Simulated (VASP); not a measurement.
# CsPbBr3: phonons from a supercell

How does the lattice of CsPbBr3 vibrate? The start is a cell from a database of measured crystal structures.

Method: LDA; plane waves and PAW (Pb, Cs_sv, Br), in VASP 6.6.1.

Report form: the programs' logs are mostly left out.

## (1) The structure

It takes space group Pm-3m (No. 221, cubic). Conventional cell: a = 5.870 Å, b = 5.870 Å, c = 5.870 Å, α = 90.00°, β = 90.00°, γ = 90.00°. Nearest to Pb lie 6 Br at 2.94 Å. Nearest to Cs lie 12 Br at 4.15 Å. Nearest to Br lie 2 Pb at 2.94 Å and 4 Cs at 4.15 Å. Farther neighbours and most contacts between anions are not listed.

## (2) Relax the host

Cell and atoms are relaxed first, so that later runs start from this functional's own cell.

Input file INCAR:

```
SYSTEM = CsPbBr3
PREC = Accurate
ENCUT = 350
EDIFF = 1E-06
NELM = 120
ISMEAR = 0
SIGMA = 0.05
LREAL = .FALSE.
ALGO = Normal
GGA = CA
NBANDS = 23
LORBIT = 11
LWAVE = .FALSE.
LCHARG = .FALSE.
KPAR = 2
NCORE = 2
LASPH = .TRUE.
IBRION = 2
NSW = 40
ISIF = 3
EDIFFG = -0.02
POTIM = 0.4
```

Input file POSCAR:

```
CsPbBr3
1.0
    5.8700000000      0.0000000000      0.0000000000
    0.0000000000      5.8700000000      0.0000000000
    0.0000000000      0.0000000000      5.8700000000
Pb Cs Br
1 1 3
Direct
    0.5000000000      0.5000000000      0.5000000000
    0.0000000000      0.0000000000      0.0000000000
    0.5000000000      0.5000000000      0.0000000000
    0.5000000000      0.0000000000      0.5000000000
    0.0000000000      0.5000000000      0.5000000000
```

Input file KPOINTS:

```
Automatic mesh
0
Gamma
3 3 3
0 0 0
```

Potentials, in the order of the species: Pb, Cs_sv and Br (LDA family, release 64).

Launch:

```
$ mpirun -np 4 vasp_std
```

Elapsed: 11 s, on 4 MPI ranks of AMD EPYC 7R43, shared host; peak memory 0.57 GiB.

The gap is read on the k-mesh alone, so it is an upper bound where the band edges lie off the mesh. The data set Pb keeps the semicore shell frozen, which is cheaper and a little less accurate. The run keeps the 48 symmetry operations of its start, so it cannot find a distortion of lower symmetry.

The steps of the relaxation:

```csv
step,energy less that of the first step (eV),largest force (eV/Å),pressure (GPa),volume (Å³)
1,0.0000,0.0000,-1.56,202.26
2,-0.0619,0.0000,-0.57,193.18
3,-0.0698,0.0000,-0.06,189.30
```

```csv
"conventional cell, symmetrised",before,after,change
a (Å),5.870,5.742,-2.2 %
b (Å),5.870,5.742,-2.2 %
c (Å),5.870,5.742,-2.2 %
volume (Å³/atom),40.45,37.86,-6.4 %
```

Final coordinates:

```xyz
5
Lattice="5.7418 0.0000 0.0000 0.0000 5.7418 0.0000 0.0000 0.0000 5.7418" Properties=species:S:1:pos:R:3 pbc="T T T"
Pb    2.8709    2.8709    2.8709
Cs    0.0000    0.0000    0.0000
Br    2.8709    2.8709    0.0000
Br    2.8709    0.0000    2.8709
Br    0.0000    2.8709    2.8709
```

A gap read on the k-mesh alone can miss the band edges.

This step gave:

```
electronic cycles                               : 35
electrons                                       : 34
free energy (TOTEN)                             : -18.09 eV
Fermi energy                                    : 0.3342 eV
pressure                                        : -0.06362 GPa
labelled metallic, from the levels on this mesh : no
gap on the k-mesh                               : 3.847 eV
least direct gap on the k-mesh                  : 3.905 eV
```

The run ended after 3 ionic steps, 0.070 eV below its first step, once forces and stress met EDIFFG = -0.02.

## (3) Relax the host again, on a new basis

The volume changed by more than 5 %, so the plane waves of the start no longer fit; a second relaxation removes that error.

INCAR: that of step 2 with these lines changed.

```diff
@@ -14,7 +14,6 @@
 LCHARG = .FALSE.
-KPAR = 2
-NCORE = 2
+KPAR = 4
 LASPH = .TRUE.
 IBRION = 2
-NSW = 40
+NSW = 30
 ISIF = 3
```

POSCAR: that of step 2 with these lines changed.

```diff
@@ -2,5 +2,5 @@
 1.0
-    5.8700000000      0.0000000000      0.0000000000
-    0.0000000000      5.8700000000      0.0000000000
-    0.0000000000      0.0000000000      5.8700000000
+    5.7418346879      0.0000000000      0.0000000000
+    0.0000000000      5.7418346879      0.0000000000
+    0.0000000000      0.0000000000      5.7418346879
 Pb Cs Br
```

Input file KPOINTS:

```
Automatic mesh
0
Gamma
4 4 4
0 0 0
```

Launch:

```
$ mpirun -np 4 vasp_std
```

Elapsed: 20 s, on 4 MPI ranks; peak memory 0.66 GiB; 75 s of CPU time.

Step by step:

| step | energy less that of the first step (eV) | largest force (eV/Å) | pressure (GPa) | volume (Å³) |
| --- | --- | --- | --- | --- |
| 1 | 0.0000 | 0.0000 | 0.51 | 189.30 |
| 2 | -0.0053 | 0.0000 | 0.08 | 191.98 |
| 3 | -0.0055 | 0.0000 | 0.06 | 192.41 |

```
conventional cell, symmetrised  before  after  change
                         a (Å)   5.742  5.773  +0.5 %
                         b (Å)   5.742  5.773  +0.5 %
                         c (Å)   5.742  5.773  +0.5 %
              volume (Å³/atom)   37.86  38.48  +1.6 %
```

Final coordinates:

```cif
data_structure
_symmetry_space_group_name_H-M 'P 1'
_symmetry_Int_Tables_number 1
_cell_length_a 5.7731
_cell_length_b 5.7731
_cell_length_c 5.7731
_cell_angle_alpha 90.000
_cell_angle_beta 90.000
_cell_angle_gamma 90.000
_cell_volume 192.41
loop_
_atom_site_label
_atom_site_type_symbol
_atom_site_fract_x
_atom_site_fract_y
_atom_site_fract_z
_atom_site_occupancy
Pb1 Pb 0.50000 0.50000 0.50000 1
Cs2 Cs 0.00000 0.00000 0.00000 1
Br3 Br 0.50000 0.50000 0.00000 1
Br4 Br 0.50000 0.00000 0.50000 1
Br5 Br 0.00000 0.50000 0.50000 1
```

Numbers from this step:

| Property | Result |
| --- | --- |
| electronic cycles | 26 |
| free energy (TOTEN) | -17.88 eV |
| Fermi energy | 1.642 eV |
| pressure | 0.05618 GPa |
| gap on the k-mesh | 1.123 eV |
| least direct gap on the k-mesh | 1.123 eV |

The run ended after 3 ionic steps, 0.005 eV below its first step, once forces and stress met EDIFFG = -0.02.

## (4) Tight relaxation

Force constants are second derivatives, so residual forces and stress must first be far smaller than in an ordinary relaxation. Mesh differs from the relaxation before, which can move the cell too.

Input file INCAR:

```
SYSTEM = CsPbBr3
PREC = Accurate
ENCUT = 350
EDIFF = 1E-08
NELM = 120
ISMEAR = 0
SIGMA = 0.05
LREAL = .FALSE.
ALGO = Fast
GGA = CA
NBANDS = 23
LORBIT = 11
LWAVE = .FALSE.
LCHARG = .FALSE.
KPAR = 4
LASPH = .TRUE.
IBRION = 1
NSW = 30
ISIF = 3
EDIFFG = -0.002
POTIM = 0.4
```

POSCAR: that of step 3 with these lines changed.

```diff
@@ -2,5 +2,5 @@
 1.0
-    5.7418346879      0.0000000000      0.0000000000
-    0.0000000000      5.7418346879      0.0000000000
-    0.0000000000      0.0000000000      5.7418346879
+    5.7730683798      0.0000000000      0.0000000000
+    0.0000000000      5.7730683798      0.0000000000
+    0.0000000000      0.0000000000      5.7730683798
 Pb Cs Br
```

Input file KPOINTS:

```
Automatic mesh
0
Gamma
5 5 5
0 0 0
```

Launch:

```
$ mpirun -np 4 vasp_std
```

Wall time 28 s (4 MPI ranks); peak memory 0.64 GiB; 1.8 min of CPU time.

Step by step:

| step | energy less that of the first step (eV) | largest force (eV/Å) | pressure (GPa) | volume (Å³) |
| --- | --- | --- | --- | --- |
| 1 | 0.0000 | 0.0000 | -0.17 | 192.41 |
| 2 | -0.0006 | 0.0000 | -0.05 | 191.50 |
| 3 | -0.0007 | 0.0000 | 0.00 | 191.17 |

```
conventional cell, symmetrised  before  after  change
                         a (Å)   5.773  5.761  -0.2 %
                         b (Å)   5.773  5.761  -0.2 %
                         c (Å)   5.773  5.761  -0.2 %
              volume (Å³/atom)   38.48  38.23  -0.6 %
```

The relaxed structure:

```xyz
5
Lattice="5.7606 0.0000 0.0000 0.0000 5.7606 0.0000 0.0000 0.0000 5.7606" Properties=species:S:1:pos:R:3 pbc="T T T"
Pb    2.8803    2.8803    2.8803
Cs    0.0000    0.0000    0.0000
Br    2.8803    2.8803    0.0000
Br    2.8803    0.0000    2.8803
Br    0.0000    2.8803    2.8803
```

This step gave:

```
electronic cycles              : 39
free energy (TOTEN)            : -17.94 eV
Fermi energy                   : 0.9603 eV
pressure                       : -8.33e-4 GPa
gap on the k-mesh              : 2.426 eV
least direct gap on the k-mesh : 2.426 eV
```

The run ended after 3 ionic steps, 0.001 eV below its first step, once forces and stress met EDIFFG = -0.002.

## (5) Born charges and dielectric tensor

In a polar insulator long-range dipole fields split longitudinal from transverse optical modes; these two tensors supply that term.

Input file INCAR:

```
SYSTEM = CsPbBr3
PREC = Accurate
ENCUT = 350
EDIFF = 1E-08
NELM = 120
ISMEAR = 0
SIGMA = 0.05
LREAL = .FALSE.
ALGO = Normal
GGA = CA
NBANDS = 23
LWAVE = .FALSE.
LCHARG = .FALSE.
KPAR = 4
LASPH = .TRUE.
LEPSILON = .TRUE.
```

POSCAR: that of step 4 with these lines changed.

```diff
@@ -2,5 +2,5 @@
 1.0
-    5.7730683798      0.0000000000      0.0000000000
-    0.0000000000      5.7730683798      0.0000000000
-    0.0000000000      0.0000000000      5.7730683798
+    5.7606413540      0.0000000000      0.0000000000
+    0.0000000000      5.7606413540      0.0000000000
+    0.0000000000      0.0000000000      5.7606413540
 Pb Cs Br
```

KPOINTS is that of step 4.

Launch:

```
$ mpirun -np 4 vasp_std
```

It took 2 min on 4 MPI ranks; peak memory 1 GiB.

Energies printed during the response cycles are not total energies of the cell. The dielectric response converges more slowly with the mesh than energies do, so tensor and charges may still move on a finer one.

This step gave:

```
Fermi energy : 0.9602 eV
pressure     : -0.001144 GPa
```

Electronic dielectric tensor with local fields:

```
4.45 0.00 0.00
0.00 4.45 0.00
0.00 0.00 4.45
```

Born effective charge (e), principal values of the symmetric part by kind of site:

```
atom  atoms with these values    low  middle   high   mean
 Pb1                        1   4.37    4.37   4.37   4.37
 Cs2                        1   1.23    1.23   1.23   1.23
 Br3                        3  -3.74   -0.93  -0.93  -1.87
```

In full for Br3:

```
-0.93  0.00  0.00
 0.00 -0.93  0.00
 0.00  0.00 -3.74
```

## (6) Force constants in the supercell

System of this step: CsPbBr3. It takes space group Pm-3m (No. 221, cubic). Conventional cell: a = 5.761 Å, b = 5.761 Å, c = 5.761 Å, α = 90.00°, β = 90.00°, γ = 90.00°. Pb has 6 Br at 2.88 Å nearest. Nearest to Cs lie 12 Br at 4.07 Å. Nearest to Br lie 2 Pb at 2.88 Å and 4 Cs at 4.07 Å. Farther neighbours and most contacts between anions are not listed.

Each independent atom is moved by 0.015 Å both ways; the forces give the force constants out to half the supercell.

Input file INCAR:

```
SYSTEM = CsPbBr3
PREC = Accurate
ENCUT = 350
EDIFF = 1E-07
NELM = 120
ISMEAR = 0
SIGMA = 0.05
LREAL = Auto
ALGO = Fast
GGA = CA
NBANDS = 164
LWAVE = .FALSE.
LCHARG = .FALSE.
KPAR = 4
LASPH = .TRUE.
IBRION = 6
NSW = 1
NFREE = 2
POTIM = 0.015
ISIF = 0
ADDGRID = .TRUE.
```

Input file POSCAR:

```
CsPbBr3
1.0
   11.5212827080      0.0000000000      0.0000000000
    0.0000000000     11.5212827080      0.0000000000
    0.0000000000      0.0000000000     11.5212827080
Pb Cs Br
8 8 24
Direct
    0.2500000000      0.2500000000      0.2500000000
    0.2500000000      0.2500000000      0.7500000000
    0.2500000000      0.7500000000      0.2500000000
    0.2500000000      0.7500000000      0.7500000000
    0.7500000000      0.2500000000      0.2500000000
    0.7500000000      0.2500000000      0.7500000000
    0.7500000000      0.7500000000      0.2500000000
    0.7500000000      0.7500000000      0.7500000000
    0.0000000000      0.0000000000      0.0000000000
    0.0000000000      0.0000000000      0.5000000000
    0.0000000000      0.5000000000      0.0000000000
    0.0000000000      0.5000000000      0.5000000000
    0.5000000000      0.0000000000      0.0000000000
    0.5000000000      0.0000000000      0.5000000000
    0.5000000000      0.5000000000      0.0000000000
    0.5000000000      0.5000000000      0.5000000000
    0.2500000000      0.2500000000      0.0000000000
    0.2500000000      0.2500000000      0.5000000000
    0.2500000000      0.7500000000      0.0000000000
    0.2500000000      0.7500000000      0.5000000000
    0.7500000000      0.2500000000      0.0000000000
    0.7500000000      0.2500000000      0.5000000000
    0.7500000000      0.7500000000      0.0000000000
    0.7500000000      0.7500000000      0.5000000000
    0.2500000000      0.0000000000      0.2500000000
    0.2500000000      0.0000000000      0.7500000000
    0.2500000000      0.5000000000      0.2500000000
    0.2500000000      0.5000000000      0.7500000000
    0.7500000000      0.0000000000      0.2500000000
    0.7500000000      0.0000000000      0.7500000000
    0.7500000000      0.5000000000      0.2500000000
    0.7500000000      0.5000000000      0.7500000000
    0.0000000000      0.2500000000      0.2500000000
    0.0000000000      0.2500000000      0.7500000000
    0.0000000000      0.7500000000      0.2500000000
    0.0000000000      0.7500000000      0.7500000000
    0.5000000000      0.2500000000      0.2500000000
    0.5000000000      0.2500000000      0.7500000000
    0.5000000000      0.7500000000      0.2500000000
    0.5000000000      0.7500000000      0.7500000000
```

Input file KPOINTS:

```
Automatic mesh
0
Gamma
2 2 2
0 0 0
```

Launch:

```
$ mpirun -np 4 vasp_std
```

Wall time 40 min (4 MPI ranks); peak memory 7 GiB.

The last energy, forces, stress and levels in OUTCAR belong to the last displaced cell, not to the cell of POSCAR.

Numbers from this step:

```yaml
electrons: 272
lowest_frequency: -42.54 cm⁻¹
highest_frequency: 183.9 cm⁻¹
dynamically_stable: no
```

With the long-range dipole term. Phonon branches along the path, in cm⁻¹:

| point | branch 1 | branch 2 | branch 3 | branch 4 | branch 12 | branch 13 | branch 14 | branch 15 |
| --- | --- | --- | --- | --- | --- | --- | --- | --- |
| Γ | -31 | -31 | -30 | -30 | 23 | 123 | 123 | 177 |
| 0.53 of the way | -29 | -29 | -26 | -26 | 76 | 123 | 123 | 176 |
| X | -28 | -28 | -22 | -22 | 102 | 123 | 123 | 175 |
| 0.53 of the way | -38 | -28 | -27 | -21 | 101 | 123 | 147 | 177 |
| M | -42 | -30 | -30 | -13 | 102 | 123 | 162 | 180 |
| 0.53 of the way | -35 | -29 | -25 | -24 | 70 | 123 | 137 | 174 |
| Γ | -31 | -31 | -30 | -30 | 23 | 123 | 123 | 177 |
| 0.53 of the way | -36 | -36 | -35 | -18 | 78 | 142 | 142 | 173 |
| R | -43 | -43 | -43 | -19 | 102 | 161 | 161 | 184 |
| 0.53 of the way | -37 | -36 | -33 | -18 | 102 | 139 | 146 | 177 |
| X | -28 | -28 | -22 | -22 | 102 | 123 | 123 | 175 |
| jump to M | -42 | -30 | -30 | -13 | 102 | 123 | 162 | 180 |
| 0.47 of the way | -42 | -37 | -37 | -18 | 102 | 142 | 161 | 181 |
| R | -43 | -43 | -43 | -19 | 102 | 161 | 161 | 184 |

The phonon density of states has structure finer than the step of the table below, so its rows give means over 10 cm⁻¹, whole bins alone (the curve runs from -68.9 to 210 cm⁻¹). Peaks (cm⁻¹: height): -30.2: 0.239, -18.2: 0.217, 28.5: 0.194, 83.2: 0.0674, 100.5: 0.0806, 124.5: 0.0894, 176.6: 0.116.

Phonon density of states against frequency; means over each step:

```
frequency (cm⁻¹)  phonon density of states (states/cm⁻¹/cell)
             -60                                            0
             -50                                      0.00328
             -40                                        0.101
             -30                                        0.206
             -20                                        0.179
             -10                                       0.0416
               0                                       0.0135
              10                                       0.0593
              20                                       0.0880
              30                                        0.171
              40                                        0.106
              50                                       0.0325
              60                                       0.0213
              70                                       0.0289
              80                                       0.0392
              90                                       0.0386
             100                                       0.0681
             110                                      0.00395
             120                                       0.0364
             130                                       0.0659
             140                                       0.0401
             150                                       0.0345
             160                                       0.0226
             170                                       0.0365
             180                                       0.0630
             190                                       9.3e-4
             200                                            0
```

## (7) Modes at the zone centre

System of this step: CsPbBr3. It takes space group Pm-3m (No. 221, cubic). Conventional cell: a = 5.761 Å, b = 5.761 Å, c = 5.761 Å, α = 90.00°, β = 90.00°, γ = 90.00°. Pb has 6 Br at 2.88 Å nearest. Cs has 12 Br at 4.07 Å nearest. Nearest to Br lie 2 Pb at 2.88 Å and 4 Cs at 4.07 Å. Farther neighbours and most contacts between anions are not listed.

INCAR: that of step 6 with these lines changed.

```diff
@@ -10,6 +10,5 @@
 GGA = CA
-NBANDS = 164
+NBANDS = 23
 LWAVE = .FALSE.
 LCHARG = .FALSE.
-KPAR = 4
 LASPH = .TRUE.
```

Input file POSCAR:

```
CsPbBr3
1.0
    5.7606413540      0.0000000000      0.0000000000
    0.0000000000      5.7606413540      0.0000000000
    0.0000000000      0.0000000000      5.7606413540
Pb Cs Br
1 1 3
Direct
    0.5000000000      0.5000000000      0.5000000000
    0.0000000000      0.0000000000      0.0000000000
    0.5000000000      0.5000000000      0.0000000000
    0.5000000000      0.0000000000      0.5000000000
    0.0000000000      0.5000000000      0.5000000000
```

Input file KPOINTS:

```
Automatic mesh
0
Gamma
4 4 4
0 0 0
```

Launch:

```
$ mpirun -np 4 vasp_std
```

The job ended after 80 s (4 MPI ranks; peak memory 0.84 GiB; 5.2 min of CPU time).

Numbers from this step:

```yaml
electrons: 34
```

Transverse limit, no LO-TO splitting. The modes at Γ (shares of kinetic energy by element, %) (negative means imaginary):

| mode | frequency (cm⁻¹) | symmetry | Pb % | Cs % | Br % |
| --- | --- | --- | --- | --- | --- |
| 1 | -28.1 | T1u | 8 | 38 | 54 |
| 2 | -28.1 | T1u | 8 | 38 | 54 |
| 3 | -28.1 | T1u | 8 | 38 | 54 |
| 4 | -21.0 | T2u | 0 | 0 | 100 |
| 5 | -21.0 | T2u | 0 | 0 | 100 |
| 6 | -21.0 | T2u | 0 | 0 | 100 |
| 7 | -3.4 | acoustic | 51 | 4 | 45 |
| 8 | -3.4 | acoustic | 51 | 4 | 45 |
| 9 | -3.4 | acoustic | 51 | 4 | 45 |
| 10 | 17.4 | T1u | 18 | 58 | 24 |
| 11 | 17.4 | T1u | 18 | 58 | 24 |
| 12 | 17.4 | T1u | 18 | 58 | 24 |
| 13 | 122.4 | T1u | 23 | 0 | 77 |
| 14 | 122.4 | T1u | 23 | 0 | 77 |
| 15 | 122.4 | T1u | 23 | 0 | 77 |

Displacements in mode 3 (-28.1 cm⁻¹), the largest set to 1:
```
Pb1  0.03  0.02  0.35
Cs2  0.08  0.06  0.93
Br3 -0.09 -0.07  0.25
Br4 -0.09  0.02 -1.00
Br5  0.02 -0.07 -1.00
```

Displacements in mode 14 (122.4 cm⁻¹), the largest set to 1:
```
Pb1  0.00  0.00  0.34
Cs2  0.00  0.00  0.01
Br3  0.00  0.00 -1.00
Br4  0.00  0.00  0.04
Br5  0.00  0.00  0.04
```

The highest mode in this list at Γ, 122.4 cm⁻¹, is mostly motion of Br (77 % of the kinetic energy). 6 modes are imaginary, down to 28.1i cm⁻¹: the energy falls along them.

## (8) Modes at the zone centre, bad settings

INCAR: that of step 7 with these lines changed.

```diff
@@ -2,3 +2,3 @@
 PREC = Accurate
-ENCUT = 350
+ENCUT = 175
 EDIFF = 1E-07
```

POSCAR is that of step 7.

KPOINTS is that of step 7.

Launch:

```
$ mpirun -np 4 vasp_std
```

The job ended after 43 s (4 MPI ranks; peak memory 0.58 GiB).

The fault in the input: cutoff far too low. The run ended without an error.

## (9) Results

- highest frequency: 184 cm⁻¹
- lowest frequency: -42.5 cm⁻¹

What this shows: The spectrum reaches 184 cm⁻¹, and its lowest point lies at -43 cm⁻¹. Imaginary modes (printed as negative) make the structure unstable in the harmonic picture at these settings. Where their wave vectors fit the supercell they are computed directly; elsewhere they may come from the interpolation. Frequencies between the wave vectors that fit the supercell are interpolated.

## Correction: too coarse a k mesh for the dielectric tensor

The dielectric tensor of the dielectric run in step 5 comes from a 5×5×5 mesh. It converges far more slowly with the k mesh than the energy does, because the transitions with the least energy weigh most and often lie in a small part of the zone. VASP doesn't warn of that, so only denser meshes can show it.

The rerun has a denser mesh.

KPOINTS:

```
Automatic mesh
0
Gamma
20 20 20
0 0 0
```

VASP rounds the bands to 24 for these ranks. The runs side by side:

| run | k mesh | ε∞ xx | Born charge xx of the first Pb (e) | Born charge xx of the first Cs (e) | Born charge zz of the first Br (e) | wall time |
| --- | --- | --- | --- | --- | --- | --- |
| first run | 5×5×5 | 4.445 | 4.371 | 1.229 | -3.742 | 2 min |
| the same again | 5×5×5 | 4.445 | 4.371 | 1.229 | -3.742 | 57 s |
| test | 8×8×8 | 5.717 | 4.435 | 1.354 | -4.467 | 2.7 min |
| test | 10×10×10 | 5.525 | 4.437 | 1.342 | -4.390 | 4.3 min |
| test | 15×15×15 | 5.400 | 4.440 | 1.337 | -4.355 | 8.6 min |
| rerun | 20×20×20 | 5.412 | 4.440 | 1.338 | -4.357 | 20 min |

The last step of the series changes these results by at most 0.013 in ε∞ and 0.003 e, which is about how well the rerun is converged in this setting. The first run was on 4 MPI ranks of AMD EPYC 7R43 (Zen 3), shared host. The new runs used another build of VASP 6.6.1, on 8 MPI ranks of AMD EPYC (Zen 4) in a virtual machine, shared host.

ε∞ xx goes from 4.445 to 5.412 (+21.7 %), the Born charge xx of the first Cs goes from 1.229 to 1.338 e (+8.8 %) and the Born charge zz of the first Br goes from -3.742 to -4.357 e (+16.4 %). The new values replace the first ones. The other numbers above are still those of the first settings.

[Lines on the potential files, build, host, timing and source positions are cut from VASP's logs without a mark.]

[Logs are printed without paths, hosts, clocks, repeated set-up lines and the standing remarks that a program may print on its own settings, such as how far it seeks lower states.]

[Hosts, paths, dates, database ids (printed as entryN), source tags and the programs' standing remarks are cut or masked in the printed files.]

[Runs that stopped without an error message from VASP are left out.]
